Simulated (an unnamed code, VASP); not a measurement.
# Cross-check of SnSe2 between VASP and the unnamed code, part 2 of 3

One calculation is typed for both programs; each brings its own data sets. How far apart do they land? The cell is taken from a series of runs on this material, whose earlier steps may have relaxed, scaled, displaced or heated it; both programs get it as it stands.

VASP 6.6.1 and the unnamed code.

So far: Set-up; the unnamed code: zone-centre phonons, PBE with D3(BJ).

## (3) VASP: zone-centre phonons, PBE with D3(BJ)

Level of this step: PBE with D3(BJ); plane waves and PAW (Sn_d, Se) (VASP).

The same cell, functional and mesh now go to VASP, with its own data sets.

Lines of VASP's logs that name or quote its potential files are left out.

Contents of INCAR:

```
SYSTEM = SnSe2
PREC = Accurate
ENCUT = 500
EDIFF = 1E-08
NELM = 120
ISMEAR = 0
SIGMA = 0.01
LREAL = .FALSE.
ALGO = Normal
GGA = PE
IVDW = 12
NBANDS = 32
LORBIT = 11
LWAVE = .FALSE.
LCHARG = .FALSE.
ISIF = 2
LDIPOL = .TRUE.
IDIPOL = 3
DIPOL = 0.5 0.5 0.298
LVHAR = .TRUE.
IBRION = 6
NFREE = 2
POTIM = 0.015
NSW = 1
LASPH = .TRUE.
GGA_COMPAT = .FALSE.
EFERMI = MIDGAP
NELMDL = -8
KPAR = 2
```

Contents of POSCAR:

```
SnSe2
1.0
    3.8336160515      0.0000000000      0.0000000000
   -1.9168080257      3.3200088889      0.0000000000
    0.0000000000      0.0000000000     42.3599692800
Sn Se
2 4
Direct
    0.0000000000      0.0000000000      0.2276599951
    0.0000000000      0.0000000000      0.3691298617
    0.3333333333      0.6666666667      0.2653658773
    0.6666666667      0.3333333333      0.1899802079
    0.3333333333      0.6666666667      0.4068096489
    0.6666666667      0.3333333333      0.3314239795
```

Contents of KPOINTS:

```
Automatic mesh
0
Gamma
9 9 1
0 0 0
```

The projector-augmented-wave data sets are Sn_d and Se (PBE family, release 64).

Command:

```console
> mpirun -np 2 vasp_std
```

Log:

```text
[banner, memory and clock lines left out]
running    2 mpi-ranks, on    1 nodes
 distrk:  each k-point on    1 cores,    2 groups
 distr:  one band on    1 cores,    1 groups

 POSCAR found type information on POSCAR SnSe
 POSCAR found :  2 types and       6 ions
 LDA part: xc-table for (Slater+PW92), standard interpolation
 POSCAR, INCAR and KPOINTS ok, starting setup
 FFT: planning ... GRIDC
 FFT: planning ... GRID_SOFT
 FFT: planning ... GRID
 WAVECAR not read
 entering main loop
       N       E                     dE             d eps       ncg     rms          rms(c)
DAV:   1     0.411497689767E+03    0.41150E+03   -0.21246E+04   936   0.128E+03
DAV:   2     0.277241738224E+02   -0.38377E+03   -0.37738E+03   984   0.277E+02
DAV:   3    -0.221011705234E+02   -0.49825E+02   -0.49535E+02   944   0.120E+02
DAV:   4    -0.241207724831E+02   -0.20196E+01   -0.20116E+01   976   0.279E+01
DAV:   5    -0.241836533145E+02   -0.62881E-01   -0.62841E-01  1048   0.491E+00
DAV:   6    -0.241865832518E+02   -0.29299E-02   -0.29297E-02  1088   0.994E-01
DAV:   7    -0.241867032878E+02   -0.12004E-03   -0.12003E-03  1144   0.173E-01
DAV:   8    -0.241867053859E+02   -0.20980E-05   -0.20978E-05  1144   0.224E-02    0.686E+00
DAV:   9    -0.236948293908E+02    0.49188E+00   -0.10148E+00  1056   0.915E+00    0.443E+00
DAV:  10    -0.236707996114E+02    0.24030E-01   -0.47611E-01  1040   0.377E+00    0.674E-01
DAV:  11    -0.236617292973E+02    0.90703E-02   -0.50785E-02  1064   0.204E+00    0.390E-01
DAV:  12    -0.236625030740E+02   -0.77378E-03   -0.54434E-03   992   0.379E-01    0.849E-02
DAV:  13    -0.236625417865E+02   -0.38713E-04   -0.35978E-04  1120   0.180E-01    0.410E-02
DAV:  14    -0.236626039769E+02   -0.62190E-04   -0.11992E-04   952   0.567E-02    0.135E-02
[...]
DAV:  23    -0.236627939008E+02   -0.53582E-05   -0.91452E-08   736   0.115E-03    0.373E-04
DAV:  24    -0.236627947341E+02   -0.83331E-06   -0.10188E-08   704   0.534E-04    0.205E-04
DAV:  25    -0.236627952359E+02   -0.50186E-06   -0.23073E-10   672   0.241E-04    0.775E-05
DAV:  26    -0.236627955850E+02   -0.34906E-06    0.33072E-10   648   0.189E-04    0.524E-05
DAV:  27    -0.236627958320E+02   -0.24697E-06    0.75224E-10   672   0.144E-04    0.173E-05
DAV:  28    -0.236627958994E+02   -0.67462E-07    0.29141E-09   648   0.880E-05    0.308E-05
DAV:  29    -0.236627959200E+02   -0.20558E-07    0.34614E-09   664   0.640E-05    0.851E-06
DAV:  30    -0.236627959242E+02   -0.41755E-08    0.36907E-09   584   0.346E-05
   1 F= -.25501933E+02 E0= -.25501933E+02  d E =0.000000E+00
[... from here on, the cycles between the ionic steps are left out ...]
   2 F= -.25501346E+02 E0= -.25501346E+02  d E =0.000000E+00
   8 F= -.25501166E+02 E0= -.25501166E+02  d E =0.000000E+00
   9 F= -.25500736E+02 E0= -.25500736E+02  d E =0.000000E+00
  10 F= -.25501598E+02 E0= -.25501598E+02  d E =0.000000E+00
  11 F= -.25501598E+02 E0= -.25501598E+02  d E =0.000000E+00
  12 F= -.25500731E+02 E0= -.25500731E+02  d E =0.000000E+00
 Finite differences progress:
  Degree of freedom:   6/  6
  Displacement:        1/  2
  Total:              11/ 12
 bond charge predicted
       N       E                     dE             d eps       ncg     rms          rms(c)
DAV:   1    -0.236613089227E+02   -0.11592E-02   -0.78229E-01   768   0.295E+00    0.259E-01
DAV:   2    -0.236634336159E+02   -0.21247E-02   -0.29091E-02   944   0.731E-01    0.101E-01
DAV:   3    -0.236634981587E+02   -0.64543E-04   -0.17806E-03  1024   0.201E-01    0.532E-02
DAV:   4    -0.236634740143E+02    0.24144E-04   -0.88290E-05  1008   0.490E-02    0.331E-02
DAV:   5    -0.236634591054E+02    0.14909E-04   -0.64929E-05   936   0.348E-02    0.166E-02
DAV:   6    -0.236634606158E+02   -0.15104E-05   -0.98892E-06  1016   0.168E-02    0.127E-02
DAV:   7    -0.236634613315E+02   -0.71565E-06   -0.23364E-06   904   0.664E-03    0.704E-03
DAV:   8    -0.236634629892E+02   -0.16578E-05   -0.13914E-06   960   0.464E-03    0.146E-03
DAV:   9    -0.236634641223E+02   -0.11331E-05   -0.14435E-07   912   0.250E-03    0.724E-04
DAV:  10    -0.236634654694E+02   -0.13471E-05   -0.77112E-08   800   0.116E-03    0.584E-04
DAV:  11    -0.236634665183E+02   -0.10489E-05   -0.21040E-08   704   0.721E-04    0.251E-04
DAV:  12    -0.236634677699E+02   -0.12515E-05   -0.23092E-08   664   0.483E-04    0.213E-04
DAV:  13    -0.236634684464E+02   -0.67655E-06   -0.48413E-09   672   0.269E-04    0.227E-04
DAV:  14    -0.236634696132E+02   -0.11667E-05   -0.30524E-08   624   0.367E-04    0.919E-05
DAV:  15    -0.236634698528E+02   -0.23967E-06    0.65169E-10   656   0.136E-04    0.510E-05
DAV:  16    -0.236634700210E+02   -0.16820E-06    0.20549E-09   568   0.997E-05    0.561E-05
DAV:  17    -0.236634700874E+02   -0.66380E-07    0.31735E-09   624   0.690E-05    0.229E-05
DAV:  18    -0.236634701292E+02   -0.41787E-07    0.35834E-09   552   0.462E-05    0.108E-05
DAV:  19    -0.236634701590E+02   -0.29823E-07    0.35334E-09   584   0.370E-05    0.139E-05
DAV:  20    -0.236634701679E+02   -0.89176E-08    0.37121E-09   544   0.239E-05
  13 F= -.25501161E+02 E0= -.25501161E+02  d E =0.000000E+00
 Finite differences progress:
  Degree of freedom:   6/  6
  Displacement:        2/  2
  Total:              12/ 12
```

From OUTCAR (step 3):

```text
ion  position               nearest neighbor table
   1  0.000  0.000  0.228-   4 2.73   4 2.73   4 2.73   3 2.73   3 2.73   3 2.73
   2  0.000  0.000  0.369-   5 2.73   5 2.73   5 2.73   6 2.73   6 2.73   6 2.73
   3  0.333  0.667  0.265-   1 2.73   1 2.73   1 2.73
   4  0.667  0.333  0.190-   1 2.73   1 2.73   1 2.73
   5  0.333  0.667  0.407-   2 2.73   2 2.73   2 2.73
   6  0.667  0.333  0.331-   2 2.73   2 2.73   2 2.73

  LATTYP: Found a hexagonal cell.
 ALAT       =     3.8336160515
 C/A-ratio  =    11.0496118315

 Subroutine GETGRP returns: Found 12 space group operations
 (whereof  6 operations were pure point group operations)

The static configuration has the point symmetry C_3v.
 The point group associated with its full space group is D_3d.

 Found     12 irreducible k-points:

   k-points           NKPTS =     12   k-points in BZ     NKDIM =     12   number of bands    NBANDS=     32

   dimension x,y,z NGX =    28 NGY =   28 NGZ =  320
   dimension x,y,z NGXF=    56 NGYF=   56 NGZF=  640

   ENCUT  =  500.0 eV  36.75 Ry    6.06 a.u.   6.99  6.99 77.23*2*pi/ulx,y,z

   NELECT =      52.0000    total number of electrons

 k-points in reciprocal lattice and weights: Automatic mesh
   0.00000000  0.00000000  0.00000000       0.012
   0.11111111  0.00000000  0.00000000       0.074
   0.22222222 -0.00000000  0.00000000       0.074
   0.33333333 -0.00000000  0.00000000       0.074
   0.44444444 -0.00000000  0.00000000       0.074
   0.11111111  0.11111111  0.00000000       0.074
   0.22222222  0.11111111  0.00000000       0.148
   0.33333333  0.11111111  0.00000000       0.148
   0.44444444  0.11111111  0.00000000       0.074
   0.22222222  0.22222222  0.00000000       0.074
   0.33333333  0.22222222  0.00000000       0.148
   0.33333333  0.33333333  0.00000000       0.025

 Edisp (eV)   -1.84058

 dipolmoment           0.000000      0.000000     -0.002004 electrons x Angstroem

 average (electrostatic) potential at core
       1-109.8452       2-109.8650       3 -60.5817       4 -60.4912       5 -60.5278
       6 -60.5799

 E-fermi :  -2.7018

 k-point     1 :       0.0000    0.0000    0.0000
  band No.  band energies     occupation
    ...
     22      -3.5519      2.00000
     23      -3.2588      2.00000
     24      -3.2588      2.00000
     25      -3.1425      2.00000
     26      -3.1425      2.00000
     27      -1.7951      0.00000
     28      -0.9012      0.00000
     29      -0.0204      0.00000
     30       0.0856      0.00000
     31       1.3821      0.00000
    ...

 k-point     2 :       0.1111    0.0000    0.0000
  band No.  band energies     occupation
    ...
     22      -3.8971      2.00000
     23      -3.7827      2.00000
     24      -3.3658      2.00000
     25      -3.2105      2.00000
     26      -3.0526      2.00000
     27      -1.0855      0.00000
     28      -0.7720      0.00000
     29       0.5625      0.00000
     30       0.7186      0.00000
     31       1.3376      0.00000
    ...

 k-point     3 :       0.2222   -0.0000    0.0000
  band No.  band energies     occupation
    ...
     22      -4.4647      2.00000
     23      -4.3050      2.00000
     24      -3.3687      2.00000
     25      -3.3194      2.00000
     26      -3.0886      2.00000
     27      -1.3623      0.00000
     28      -0.9081      0.00000
     29       0.7959      0.00000
     30       1.2293      0.00000
     31       2.1204      0.00000
    ...

 Edisp (eV)   -1.83769

  Total      -0.02654    -0.02654    -0.15539    -0.00000     0.00000     0.00000
  in kB      -0.07887    -0.07887    -0.46177    -0.00000     0.00000     0.00000
[...]
1.91681      1.10667      8.03256         0.000000     -0.000000      0.115849
     -0.00000      2.21334     17.23244         0.000000     -0.000000      0.014428
      1.91681      1.10667     14.03911        -0.000000      0.000000     -0.014725
 -----------------------------------------------------------------------------------
    total drift:                               -0.000000      0.000000      0.000300

  FREE ENERGIE OF THE ION-ELECTRON SYSTEM (eV)
  ---------------------------------------------------
  free  energy   TOTEN  =       -25.5011610543 eV

  energy  without entropy=      -25.5011610543  energy(sigma->0) =      -25.50116105

 Eigenvectors and eigenvalues of the dynamical matrix
 ----------------------------------------------------

   1 f  =    7.573570 THz    47.586146 2PiTHz  252.627115 cm-1    31.321756 meV
             X         Y         Z           dx          dy          dz
      0.000000  0.000000  9.643670    -0.000000    0.000000   -0.534303
      0.000000  0.000000 15.636330     0.000000   -0.000000   -0.534303
     -0.000000  2.213339 11.240890    -0.000000   -0.000000    0.322682
      1.916808  1.106670  8.047556     0.000000    0.000000    0.332259
     -0.000000  2.213339 17.232444     0.000000    0.000000    0.332259
      1.916808  1.106670 14.039110    -0.000000    0.000000    0.322682

   2 f  =    7.559659 THz    47.498736 2PiTHz  252.163071 cm-1    31.264222 meV
             X         Y         Z           dx          dy          dz
      0.000000  0.000000  9.643670    -0.000000   -0.000000   -0.533492
      0.000000  0.000000 15.636330     0.000000   -0.000000    0.533492
     -0.000000  2.213339 11.240890     0.000000    0.000000    0.316895
      1.916808  1.106670  8.047556     0.000000    0.000000    0.339064
     -0.000000  2.213339 17.232444     0.000000    0.000000   -0.339064
      1.916808  1.106670 14.039110    -0.000000   -0.000000   -0.316895

   3 f  =    5.433587 THz    34.140236 2PiTHz  181.244964 cm-1    22.471501 meV
             X         Y         Z           dx          dy          dz
      0.000000  0.000000  9.643670    -0.000000   -0.000000    0.001697
      0.000000  0.000000 15.636330    -0.000000    0.000000   -0.001697
     -0.000000  2.213339 11.240890     0.000000    0.000000   -0.515268
      1.916808  1.106670  8.047556     0.000000    0.000000    0.484248
     -0.000000  2.213339 17.232444     0.000000   -0.000000   -0.484248
      1.916808  1.106670 14.039110    -0.000000   -0.000000    0.515268

   4 f  =    5.407257 THz    33.974797 2PiTHz  180.366674 cm-1    22.362607 meV
             X         Y         Z           dx          dy          dz
      0.000000  0.000000  9.643670     0.000000   -0.000000   -0.005220
      0.000000  0.000000 15.636330     0.000000    0.000000   -0.005220
     -0.000000  2.213339 11.240890    -0.000000    0.000000    0.503030
      1.916808  1.106670  8.047556    -0.000000    0.000000   -0.496924
     -0.000000  2.213339 17.232444    -0.000000    0.000000   -0.496924
      1.916808  1.106670 14.039110     0.000000   -0.000000    0.503030

   5 f  =    4.470505 THz    28.089009 2PiTHz  149.119982 cm-1    18.488513 meV
             X         Y         Z           dx          dy          dz
      0.000000  0.000000  9.643670     0.473182    0.183447    0.000000
      0.000000  0.000000 15.636330    -0.473182   -0.183447   -0.000000
     -0.000000  2.213339 11.240890    -0.399684   -0.154953    0.000000
      1.916808  1.106670  8.047556    -0.225876   -0.087569    0.000000
     -0.000000  2.213339 17.232444     0.225876    0.087569    0.000000
      1.916808  1.106670 14.039110     0.399684    0.154953   -0.000000

   6 f  =    4.470505 THz    28.089009 2PiTHz  149.119982 cm-1    18.488513 meV
             X         Y         Z           dx          dy          dz
      0.000000  0.000000  9.643670     0.183447   -0.473182   -0.000000
      0.000000  0.000000 15.636330    -0.183447    0.473182    0.000000
     -0.000000  2.213339 11.240890    -0.154953    0.399684    0.000000
      1.916808  1.106670  8.047556    -0.087569    0.225876    0.000000
     -0.000000  2.213339 17.232444     0.087569   -0.225876    0.000000
      1.916808  1.106670 14.039110     0.154953   -0.399684   -0.000000

   7 f  =    4.293468 THz    26.976655 2PiTHz  143.214674 cm-1    17.756349 meV
             X         Y         Z           dx          dy          dz
      0.000000  0.000000  9.643670     0.498832    0.193395   -0.000000
      0.000000  0.000000 15.636330     0.498832    0.193395    0.000000
     -0.000000  2.213339 11.240890    -0.292142   -0.113262   -0.000000
      1.916808  1.106670  8.047556    -0.316995   -0.122898    0.000000
     -0.000000  2.213339 17.232444    -0.316995   -0.122898   -0.000000
      1.916808  1.106670 14.039110    -0.292142   -0.113262    0.000000

   8 f  =    4.293468 THz    26.976655 2PiTHz  143.214674 cm-1    17.756349 meV
             X         Y         Z           dx          dy          dz
      0.000000  0.000000  9.643670    -0.193395    0.498832   -0.000000
      0.000000  0.000000 15.636330    -0.193395    0.498832    0.000000
     -0.000000  2.213339 11.240890     0.113262   -0.292142    0.000000
      1.916808  1.106670  8.047556     0.122898   -0.316995   -0.000000
     -0.000000  2.213339 17.232444     0.122898   -0.316995    0.000000
      1.916808  1.106670 14.039110     0.113262   -0.292142   -0.000000

   9 f  =    3.475049 THz    21.834380 2PiTHz  115.915174 cm-1    14.371643 meV
             X         Y         Z           dx          dy          dz
      0.000000  0.000000  9.643670    -0.123069   -0.047713    0.000000
      0.000000  0.000000 15.636330     0.123069    0.047713   -0.000000
     -0.000000  2.213339 11.240890    -0.422933   -0.163969   -0.000000
      1.916808  1.106670  8.047556     0.490559    0.190187    0.000000
     -0.000000  2.213339 17.232444    -0.490559   -0.190187    0.000000
      1.916808  1.106670 14.039110     0.422933    0.163969   -0.000000

  10 f  =    3.475049 THz    21.834380 2PiTHz  115.915174 cm-1    14.371643 meV
             X         Y         Z           dx          dy          dz
      0.000000  0.000000  9.643670     0.047713   -0.123069   -0.000000
      0.000000  0.000000 15.636330    -0.047713    0.123069   -0.000000
     -0.000000  2.213339 11.240890     0.163969   -0.422933    0.000000
      1.916808  1.106670  8.047556    -0.190187    0.490559   -0.000000
     -0.000000  2.213339 17.232444     0.190187   -0.490559   -0.000000
      1.916808  1.106670 14.039110    -0.163969    0.422933    0.000000

  11 f  =    3.219919 THz    20.231346 2PiTHz  107.404926 cm-1    13.316508 meV
             X         Y         Z           dx          dy          dz
      0.000000  0.000000  9.643670    -0.013225   -0.005127    0.000000
      0.000000  0.000000 15.636330    -0.013225   -0.005127   -0.000000
     -0.000000  2.213339 11.240890     0.474208    0.183849    0.000000
      1.916808  1.106670  8.047556    -0.457840   -0.177503    0.000000
     -0.000000  2.213339 17.232444    -0.457840   -0.177503    0.000000
      1.916808  1.106670 14.039110     0.474208    0.183849    0.000000

  12 f  =    3.219919 THz    20.231346 2PiTHz  107.404926 cm-1    13.316508 meV
             X         Y         Z           dx          dy          dz
      0.000000  0.000000  9.643670    -0.005127    0.013225    0.000000
      0.000000  0.000000 15.636330    -0.005127    0.013225    0.000000
     -0.000000  2.213339 11.240890     0.183849   -0.474208    0.000000
      1.916808  1.106670  8.047556    -0.177503    0.457840    0.000000
     -0.000000  2.213339 17.232444    -0.177503    0.457840    0.000000
      1.916808  1.106670 14.039110     0.183849   -0.474208    0.000000

  13 f  =    0.836338 THz     5.254869 2PiTHz   27.897248 cm-1     3.458816 meV
             X         Y         Z           dx          dy          dz
      0.000000  0.000000  9.643670    -0.000000    0.000000   -0.464094
      0.000000  0.000000 15.636330     0.000000   -0.000000    0.464094
     -0.000000  2.213339 11.240890    -0.000000    0.000000   -0.366165
      1.916808  1.106670  8.047556    -0.000000    0.000000   -0.387995
     -0.000000  2.213339 17.232444     0.000000   -0.000000    0.387995
      1.916808  1.106670 14.039110     0.000000   -0.000000    0.366165
    [... 42 further lines ...]
      1.916808  1.106670  8.047556     0.376996    0.034045    0.000000
     -0.000000  2.213339 17.232444     0.376996    0.034045    0.000000
      1.916808  1.106670 14.039110     0.376820    0.034030    0.000000

 ELASTIC MODULI CONTR FROM IONIC RELAXATION (kBar)
 Direction    XX          YY          ZZ          XY          YZ          ZX
 --------------------------------------------------------------------------------
 XX         -57.3506    -52.3659   -125.1204     -0.0000     15.4527      0.0000
 YY         -52.3659    -57.3506   -125.1204     -0.0000    -15.4527     -0.0000
 ZZ        -125.1204   -125.1204   -300.8249     -0.0000     -0.0000     -0.0000
 XY          -0.0000     -0.0000     -0.0000     -2.4923     -0.0000     15.4527
 YZ          15.4527    -15.4527     -0.0000     -0.0000    -96.5734     -0.0000
 ZX           0.0000     -0.0000     -0.0000     15.4527     -0.0000    -96.5729
 --------------------------------------------------------------------------------

 vacuum level on the upper side and lower side of the slab         2.874         2.902

 total charge
# of ion       s       p       d       tot
------------------------------------------
    1        1.063   1.002  10.091  12.156
    2        1.063   1.002  10.091  12.156
    3        1.487   2.298   0.028   3.814
    4        1.483   2.302   0.024   3.810
    5        1.483   2.302   0.024   3.810
    6        1.487   2.298   0.028   3.814
--------------------------------------------------
tot          8.068  11.205  20.286  39.559

[... 3 further parts left out ...]
```

CONTCAR:

```
SnSe2
   1.00000000000000
     3.8336160515000000    0.0000000000000000    0.0000000000000000
    -1.9168080257000000    3.3200088888999999    0.0000000000000000
     0.0000000000000000    0.0000000000000000   42.3599692800000014
  Sn              Se
     2     4
Direct
     0.0000000000000000    0.0000000000000000    0.2276599950999980
     0.0000000000000000    0.0000000000000000    0.3691298617000029
     0.3333333332999970    0.6666666667000030    0.2653658772999989
     0.6666666667000030    0.3333333332999970    0.1896260999944710
     0.3333333332999970    0.6666666667000030    0.4068096489000013
     0.6666666667000030    0.3333333332999970    0.3314239795000020
```

The last energy, forces, stress and levels in OUTCAR belong to the last displaced cell, not to the cell of POSCAR.

Levels, forces or a CONTCAR printed for this step are those of its last displaced cell, not of the structure at rest.

[end of part 2 of 3]

[Lines on the potential files, build, host, timing and source positions are cut from VASP's logs without a mark.]

[Logs are printed without paths, hosts, clocks, repeated set-up lines and the standing remarks that a program may print on its own settings, such as how far it seeks lower states.]

[Hosts, paths, dates, database ids (printed as entryN), source tags and the programs' standing remarks are cut or masked in the printed files.]

[VASP runs that did not converge can be left out without a line of their own.]
